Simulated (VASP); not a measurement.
# Mesh, vacuum, cutoff and functional for Cr(110), part 3 of 6

Wanted: the error that each setting leaves in the work function or ionisation potential of Cr(110).

VASP 6.6.1, plane waves and PAW; the level of theory is named at each step.

So far, highest filled level below the vacuum (eV): step 2 (the base run) 5.01; step 3 (another mesh, mesh points along a 4, k-mesh 4×4×1) 4.69.

### 7. Another vacuum, vacuum width 5

Level of this step: PBEsol, spin-polarised from a ferromagnetic start; plane waves and PAW (Cr) (VASP).

Too little vacuum lets the faces of neighbouring images overlap, and too much only costs plane waves.

Contents of INCAR:

```
SYSTEM = Cr
PREC = Normal
ENCUT = 350
EDIFF = 1E-06
NELM = 120
ISMEAR = 1
SIGMA = 0.1
LREAL = .FALSE.
ALGO = Normal
GGA = PS
NBANDS = 44
ISPIN = 2
MAGMOM = 3 3 3 3 3 3 3
LASPH = .TRUE.
LMAXMIX = 4
LORBIT = 11
LWAVE = .FALSE.
LCHARG = .FALSE.
KPAR = 4
IDIPOL = 3
LDIPOL = .TRUE.
DIPOL = 0.5 0.5 0.5
LVHAR = .TRUE.
LVACPOTAV = .TRUE.
```

Contents of POSCAR:

```
Cr
1.0
    2.0364675298     -1.4400000000      0.0000000000
    2.0364675298      1.4400000000      0.0000000000
    0.0000000000      0.0000000000     17.2188051789
Cr
7
Direct
    0.0000000000      0.0000000000      0.1451900973
    0.5000000000      0.5000000000      0.2634600649
    0.0000000000      0.0000000000      0.3817300324
    0.5000000000      0.5000000000      0.5000000000
    0.0000000000      0.0000000000      0.6182699676
    0.5000000000      0.5000000000      0.7365399351
    0.0000000000      0.0000000000      0.8548099027
```

Contents of KPOINTS:

```
Automatic mesh
0
Gamma
11 11 1
0 0 0
```

PAW data sets: Cr (PBE family, release 64).

Started as:

```
mpirun -np 4 vasp_std
```

The program printed:

```text
[... set-up lines as in an earlier step ...]
 entering main loop
       N       E                     dE             d eps       ncg     rms          rms(c)
DAV:   1     0.267219698310E+03    0.26722E+03   -0.11900E+04  6360   0.834E+02
DAV:   2    -0.485189848204E+02   -0.31574E+03   -0.28620E+03  6344   0.225E+02
DAV:   3    -0.721600273528E+02   -0.23641E+02   -0.19834E+02  6628   0.856E+01
DAV:   4    -0.729178911939E+02   -0.75786E+00   -0.73639E+00  6764   0.184E+01
[...]
DAV:   8    -0.102721768199E+03   -0.41079E+02   -0.70668E+01 10580   0.112E+02    0.654E+01
DAV:   9    -0.632268900310E+02    0.39495E+02   -0.31069E+01  9588   0.733E+01    0.199E+01
DAV:  10    -0.619023411826E+02    0.13245E+01   -0.68801E+00  9724   0.230E+01    0.131E+01
[... 100 further cycles ...]
DAV: 111    -0.685433257362E+02   -0.16779E+00   -0.24553E-01  6604   0.106E+00    0.320E-01
DAV: 112    -0.685412446386E+02    0.20811E-02   -0.14308E-02  6736   0.419E-01    0.348E-01
DAV: 113    -0.685177418822E+02    0.23503E-01   -0.15460E-02  6380   0.265E-01    0.292E-01
DAV: 114    -0.685095386440E+02    0.82032E-02   -0.15107E-03  6468   0.944E-02    0.282E-01
[...]
DAV: 118    -0.685124060216E+02   -0.22168E-03   -0.35019E-06  5788   0.929E-03    0.266E-01
DAV: 119    -0.685191198210E+02   -0.67138E-02   -0.97490E-04  6336   0.587E-02    0.274E-01
DAV: 120    -0.685276754819E+02   -0.85557E-02   -0.23411E-03  6412   0.109E-01
 -----------------------------------------------------------------------------
|                                                                             |
|           W    W    AA    RRRRR   N    N  II  N    N   GGGG   !!!           |
|           W    W   A  A   R    R  NN   N  II  NN   N  G    G  !!!           |
|           W    W  A    A  R    R  N N  N  II  N N  N  G       !!!           |
|           W WW W  AAAAAA  RRRRR   N  N N  II  N  N N  G  GGG   !            |
|           WW  WW  A    A  R   R   N   NN  II  N   NN  G    G                |
|           W    W  A    A  R    R  N    N  II  N    N   GGGG   !!!           |
|                                                                             |
|     The minimum charge density times volume of the cell along the axis      |
|     of the dipole correction is larger 1E-1, which could mean that your     |
|     workfunction is not accurate as there is no field free region in        |
|     your cell. Please consider either increasing the size of your cell      |
|     along the dipole correction (vacuum dimension) or perhaps               |
|     increasing the precision of your calculation.                           |
|                                                                             |
 -----------------------------------------------------------------------------

 [... a notice as in an earlier step ...]

 -----------------------------------------------------------------------------
|                                                                             |
|           W    W    AA    RRRRR   N    N  II  N    N   GGGG   !!!           |
|           W    W   A  A   R    R  NN   N  II  NN   N  G    G  !!!           |
|           W    W  A    A  R    R  N N  N  II  N N  N  G       !!!           |
|           W WW W  AAAAAA  RRRRR   N  N N  II  N  N N  G  GGG   !            |
|           WW  WW  A    A  R   R   N   NN  II  N   NN  G    G                |
|           W    W  A    A  R    R  N    N  II  N    N   GGGG   !!!           |
|                                                                             |
|     The electronic self-consistency was not achieved in the given           |
|     number of steps (NELM). The forces and other quantities evaluated       |
|     might not be reliable so examine the results carefully. If you find     |
|     spurious results, we suggest increasing NELM, if you were close to      |
|     convergence or switching to a different ALGO or adjusting the           |
|     density mixing parameters otherwise.                                    |
|                                                                             |
 -----------------------------------------------------------------------------

   1 F= -.68527675E+02 E0= -.68527162E+02  d E =-.153952E-02  mag=     0.0377
 -----------------------------------------------------------------------------
|                                                                             |
|           W    W    AA    RRRRR   N    N  II  N    N   GGGG   !!!           |
|           W    W   A  A   R    R  NN   N  II  NN   N  G    G  !!!           |
|           W    W  A    A  R    R  N N  N  II  N N  N  G       !!!           |
|           W WW W  AAAAAA  RRRRR   N  N N  II  N  N N  G  GGG   !            |
|           WW  WW  A    A  R   R   N   NN  II  N   NN  G    G                |
|           W    W  A    A  R    R  N    N  II  N    N   GGGG   !!!           |
|                                                                             |
|     The minimum charge density times volume of the cell along the axis      |
|     of the dipole correction is larger 1E-1, which could mean that your     |
|     workfunction is not accurate as there is no field free region in        |
|     your cell. Please consider either increasing the size of your cell      |
|     along the dipole correction (vacuum dimension) or perhaps               |
|     increasing the precision of your calculation.                           |
|                                                                             |
 -----------------------------------------------------------------------------

 [... a notice as in an earlier step ...]
```

The job ended after 2.5 min (4 MPI ranks of AMD EPYC 9R45, shared host; peak memory 0.86 GiB).

Parts of OUTCAR (step 7):

```text
 dipolmoment           0.000000      0.000000     -0.000000 electrons x Angstroem

 spin component 1
 k-point     1 :       0.0000    0.0000    0.0000
  band No.  band energies     occupation
    ...
     19       4.3188      1.00000
     20       4.4507      1.00000
     21       4.8093      1.00000
     22       5.0933      1.03158
     23       5.1030      1.02332
     24       5.3721     -0.01824
     25       5.9442     -0.00000
     26       5.9945     -0.00000
     27       6.0741     -0.00000
     28       6.0798     -0.00000
    ...

 k-point     2 :       0.0909    0.0000    0.0000
  band No.  band energies     occupation
    ...
     19       4.4513      1.00000
     20       4.5150      1.00000
     21       4.6953      1.00000
     22       4.7311      1.00000
     23       4.9609      1.00176
     24       5.4224     -0.00382
     25       5.7531     -0.00000
     26       5.8503     -0.00000
     27       5.9032     -0.00000
     28       6.0073     -0.00000
    ...

  Total      -14.7679822    -13.7151876    -13.5712242      0.0000000      0.0000000      0.0000000
  in kB     -234.2926977   -217.5902060   -215.3062402      0.0000000      0.0000000      0.0000000
  external PRESSURE =    -222.3963813 kB  Pullay stress =       0.0000000 kB

 POSITION                                       TOTAL-FORCE (eV/Angst)
 -----------------------------------------------------------------------------------
      0.00000      0.00000      2.50000         0.000000     -0.000000      1.051399
      2.03647      0.00000      4.53647        -0.000000     -0.000000     -0.485072
      0.00000      0.00000      6.57294        -0.000000     -0.000000      0.010206
      2.03647      0.00000      8.60940        -0.000000      0.000000      0.000000
      0.00000      0.00000     10.64587        -0.000000     -0.000000     -0.010206
      2.03647      0.00000     12.68234         0.000000     -0.000000      0.485072
      0.00000      0.00000     14.71881         0.000000     -0.000000     -1.051399
 -----------------------------------------------------------------------------------
    total drift:                                0.000000     -0.000000     -0.000000

  FREE ENERGIE OF THE ION-ELECTRON SYSTEM (eV)
  ---------------------------------------------------
  free  energy   TOTEN  =       -68.5276754819 eV

  energy  without entropy=      -68.5261359615  energy(sigma->0) =      -68.52716231

 magnetization (x)
# of ion       s       p       d       tot
------------------------------------------
    1        0.000   0.003  -0.021  -0.018
    2        0.000   0.001   0.012   0.013
    3        0.000   0.000  -0.003  -0.003
    4        0.000   0.000  -0.003  -0.002
    5        0.000   0.000  -0.003  -0.003
    6        0.000   0.001   0.012   0.013
    7        0.000   0.003  -0.021  -0.018
--------------------------------------------------
tot          0.002   0.008  -0.026  -0.016

[... 2 parts as in an earlier step ...]

[... 22 further parts left out ...]
[key lines of the parts left out:]
E-fermi :   5.2013
```

The electronic loop did not meet EDIFF within NELM cycles, so this run is left out of the comparison.

### 8. Another vacuum, vacuum width 8

INCAR is that of step 7.

Contents of POSCAR:

```
Cr
1.0
    2.0364675298     -1.4400000000      0.0000000000
    2.0364675298      1.4400000000      0.0000000000
    0.0000000000      0.0000000000     20.2188051789
Cr
7
Direct
    0.0000000000      0.0000000000      0.1978356270
    0.5000000000      0.5000000000      0.2985570847
    0.0000000000      0.0000000000      0.3992785423
    0.5000000000      0.5000000000      0.5000000000
    0.0000000000      0.0000000000      0.6007214577
    0.5000000000      0.5000000000      0.7014429153
    0.0000000000      0.0000000000      0.8021643730
```

KPOINTS is that of step 7.

Started as:

```
mpirun -np 4 vasp_std
```

The program printed:

```text
[... set-up lines as in an earlier step ...]
 entering main loop
       N       E                     dE             d eps       ncg     rms          rms(c)
DAV:   1     0.274739063320E+03    0.27474E+03   -0.12209E+04  6368   0.810E+02
DAV:   2    -0.477909457156E+02   -0.32253E+03   -0.29212E+03  6340   0.222E+02
DAV:   3    -0.720373398942E+02   -0.24246E+02   -0.20501E+02  6668   0.848E+01
DAV:   4    -0.729274445431E+02   -0.89010E+00   -0.85559E+00  6780   0.190E+01
[...]
DAV:  40    -0.684773057675E+02    0.38402E-04   -0.95631E-05  7056   0.479E-02    0.321E-02
DAV:  41    -0.684772954952E+02    0.10272E-04   -0.36877E-05  7336   0.398E-02    0.208E-02
DAV:  42    -0.684772954663E+02    0.28918E-07   -0.23998E-06  5088   0.110E-02
 [... a notice as in an earlier step ...]

   1 F= -.68477295E+02 E0= -.68477247E+02  d E =-.143981E-03  mag=     0.0008
 [... a notice as in an earlier step ...]
```

It took 67 s on 4 MPI ranks; peak memory 0.93 GiB.

OUTCAR, selected parts (step 8):

```text
  Total      -13.3445878    -12.3584281    -10.5683519      0.0000000      0.0000000      0.0000000
  in kB     -180.2977389   -166.9738082   -142.7882204      0.0000000      0.0000000      0.0000000
  external PRESSURE =    -163.3532558 kB  Pullay stress =       0.0000000 kB

 POSITION                                       TOTAL-FORCE (eV/Angst)
 -----------------------------------------------------------------------------------
      0.00000      0.00000      4.00000        -0.000000      0.000000      1.186000
      2.03647      0.00000      6.03647         0.000000      0.000000     -0.492998
      0.00000      0.00000      8.07294         0.000000      0.000000      0.007819
      2.03647      0.00000     10.10940         0.000000      0.000000      0.000000
      0.00000      0.00000     12.14587         0.000000      0.000000     -0.007819
      2.03647      0.00000     14.18234        -0.000000      0.000000      0.492998
      0.00000      0.00000     16.21881        -0.000000      0.000000     -1.186000
 -----------------------------------------------------------------------------------
    total drift:                                0.000000      0.000000     -0.000000

  FREE ENERGIE OF THE ION-ELECTRON SYSTEM (eV)
  ---------------------------------------------------
  free  energy   TOTEN  =       -68.4772954663 eV

  energy  without entropy=      -68.4771514849  energy(sigma->0) =      -68.47724747

 magnetization (x)
# of ion       s       p       d       tot
------------------------------------------
    1        0.000   0.000   0.001   0.001
    2       -0.000  -0.000  -0.001  -0.001
    3        0.000   0.000   0.000   0.000
    4       -0.000   0.000  -0.000  -0.000
    5        0.000   0.000   0.000   0.000
    6       -0.000  -0.000  -0.001  -0.001
    7        0.000   0.000   0.001   0.001
--------------------------------------------------
tot          0.000   0.000   0.001   0.001

[... 1 part as in an earlier step ...]

[... 2 further parts left out ...]
[key lines of the parts left out:]
E-fermi :   3.6368
```

The program found no flat vacuum in this gap and printed no vacuum level, so no level below the vacuum can be given.

### 9. Another vacuum, vacuum width 24

INCAR is that of step 8.

Contents of POSCAR:

```
Cr
1.0
    2.0364675298     -1.4400000000      0.0000000000
    2.0364675298      1.4400000000      0.0000000000
    0.0000000000      0.0000000000     36.2188051789
Cr
7
Direct
    0.0000000000      0.0000000000      0.3313195988
    0.5000000000      0.5000000000      0.3875463992
    0.0000000000      0.0000000000      0.4437731996
    0.5000000000      0.5000000000      0.5000000000
    0.0000000000      0.0000000000      0.5562268004
    0.5000000000      0.5000000000      0.6124536008
    0.0000000000      0.0000000000      0.6686804012
```

KPOINTS is that of step 8.

Started as:

```
mpirun -np 4 vasp_std
```

The program printed:

```text
[... set-up lines as in an earlier step ...]
 entering main loop
       N       E                     dE             d eps       ncg     rms          rms(c)
DAV:   1     0.304202558939E+03    0.30420E+03   -0.12524E+04  6352   0.701E+02
DAV:   2    -0.480447950740E+02   -0.35225E+03   -0.31789E+03  6360   0.212E+02
DAV:   3    -0.718444865919E+02   -0.23800E+02   -0.20926E+02  6984   0.801E+01
DAV:   4    -0.729193035414E+02   -0.10748E+01   -0.10054E+01  6992   0.194E+01
[...]
DAV:  53    -0.684763322352E+02   -0.37277E-05   -0.92770E-08  3912   0.187E-03    0.480E-04
DAV:  54    -0.684763336289E+02   -0.13938E-05   -0.58768E-08  3928   0.141E-03    0.490E-04
DAV:  55    -0.684763344749E+02   -0.84596E-06   -0.24245E-08  3784   0.761E-04
 [... a notice as in an earlier step ...]

   1 F= -.68476334E+02 E0= -.68476242E+02  d E =-.277817E-03  mag=    -0.0000
```

Elapsed: 2.5 min, on 4 MPI ranks; peak memory 1.4 GiB.

From OUTCAR (step 9):

```text
  Total      -13.3515972    -12.3599331    -10.6015904      0.0000000      0.0000000      0.0000000
  in kB     -100.7023739    -93.2228996    -79.9608689      0.0000000      0.0000000      0.0000000
  external PRESSURE =     -91.2953808 kB  Pullay stress =       0.0000000 kB

 POSITION                                       TOTAL-FORCE (eV/Angst)
 -----------------------------------------------------------------------------------
      0.00000      0.00000     12.00000         0.000000      0.000000      1.189133
      2.03647      0.00000     14.03647        -0.000000      0.000000     -0.497125
      0.00000      0.00000     16.07294        -0.000000      0.000000      0.011420
      2.03647      0.00000     18.10940         0.000000      0.000000      0.000000
      0.00000      0.00000     20.14587        -0.000000      0.000000     -0.011420
      2.03647      0.00000     22.18234        -0.000000      0.000000      0.497125
      0.00000      0.00000     24.21881         0.000000      0.000000     -1.189133
 -----------------------------------------------------------------------------------
    total drift:                                0.000000      0.000000     -0.000000

  FREE ENERGIE OF THE ION-ELECTRON SYSTEM (eV)
  ---------------------------------------------------
  free  energy   TOTEN  =       -68.4763344749 eV

  energy  without entropy=      -68.4760566584  energy(sigma->0) =      -68.47624187

 magnetization (x)
# of ion       s       p       d       tot
------------------------------------------
    1       -0.000   0.000   0.000   0.000
    2        0.000   0.000  -0.000  -0.000
    3       -0.000  -0.000   0.000   0.000
    4       -0.000   0.000   0.000   0.000
    5       -0.000  -0.000   0.000   0.000
    6        0.000   0.000  -0.000  -0.000
    7       -0.000   0.000   0.000   0.000
--------------------------------------------------
tot          0.000   0.000   0.000   0.000

[... 1 part as in an earlier step ...]

[... 2 further parts left out ...]
[key lines of the parts left out:]
E-fermi :  -0.1818
```

Against the base run its depth below the vacuum changes by +0.00 eV and the energy by +0.0 meV an atom.

### Going back to the run that failed

The single point in step 7 didn't reach self-consistency in the 120 steps that NELM allowed. Late in its longest cycle it stood at:

```text
DAV: 118    -0.685124060216E+02   -0.22168E-03   -0.35019E-06  5788   0.929E-03    0.266E-01
DAV: 119    -0.685191198210E+02   -0.67138E-02   -0.97490E-04  6336   0.587E-02    0.274E-01
DAV: 120    -0.685276754819E+02   -0.85557E-02   -0.23411E-03  6412   0.109E-01
```

VASP says so:

```text
 -----------------------------------------------------------------------------
|                                                                             |
|           W    W    AA    RRRRR   N    N  II  N    N   GGGG   !!!           |
|           W    W   A  A   R    R  NN   N  II  NN   N  G    G  !!!           |
|           W    W  A    A  R    R  N N  N  II  N N  N  G       !!!           |
|           W WW W  AAAAAA  RRRRR   N  N N  II  N  N N  G  GGG   !            |
|           WW  WW  A    A  R   R   N   NN  II  N   NN  G    G                |
|           W    W  A    A  R    R  N    N  II  N    N   GGGG   !!!           |
|                                                                             |
|     The electronic self-consistency was not achieved in the given           |
|     number of steps (NELM). The forces and other quantities evaluated       |
|     might not be reliable so examine the results carefully. If you find     |
|     spurious results, we suggest increasing NELM, if you were close to      |
|     convergence or switching to a different ALGO or adjusting the           |
|     density mixing parameters otherwise.                                    |
|                                                                             |
 -----------------------------------------------------------------------------
```

The first run and the new tries:

| run | outcome | wall time |
| --- | --- | --- |
| first run | not converged after 120 cycles | 2.5 min |
| the same settings | not converged after 120 cycles | 4.1 min |
| more electronic steps | converged after 215 cycles | 7.1 min |

The first run was on 4 MPI ranks of AMD EPYC 9R45 (Zen 5), shared host. The new runs used another build of VASP 6.6.1, on 4 MPI ranks of AMD EPYC (Zen 4) in a virtual machine, shared host. The input that worked differs from the first in these lines:

```diff
-NELM = 120
+NELM = 400
```

Started by `mpirun -np 4 vasp_std`, it ends with:

```text
DAV: 213    -0.685516206470E+02   -0.76471E-05   -0.21961E-05  6524   0.153E-02    0.147E-02
DAV: 214    -0.685516256411E+02   -0.49941E-05   -0.93923E-06  6244   0.138E-02    0.640E-03
DAV: 215    -0.685516261458E+02   -0.50472E-06   -0.47267E-06  5948   0.663E-03
```

Among its results: energy -68.5512 eV; no gap; pressure -19.39 GPa. The atoms that started with a large moment end with 0.00, 0.00, 0.00, 0.00, 0.00, 0.00 and 0.00 μB, so the moments have collapsed. A cycle that is hard to converge can have several self-consistent states close together, and this doesn't show that it found the lowest.

[end of part 3 of 6]

[Lines on the potential files, build, host, timing and source positions are cut from VASP's logs without a mark.]

[Logs are printed without paths, hosts, clocks, repeated set-up lines and the standing remarks that a program may print on its own settings, such as how far it seeks lower states.]

[Hosts, paths, dates, database ids (printed as entryN), source tags and the programs' standing remarks are cut or masked in the printed files.]

[In band tables of VASP the shares of atoms and orbitals are scaled to a sum of 1 inside the atoms' spheres.]

[Runs that stopped without an error message from VASP are left out.]
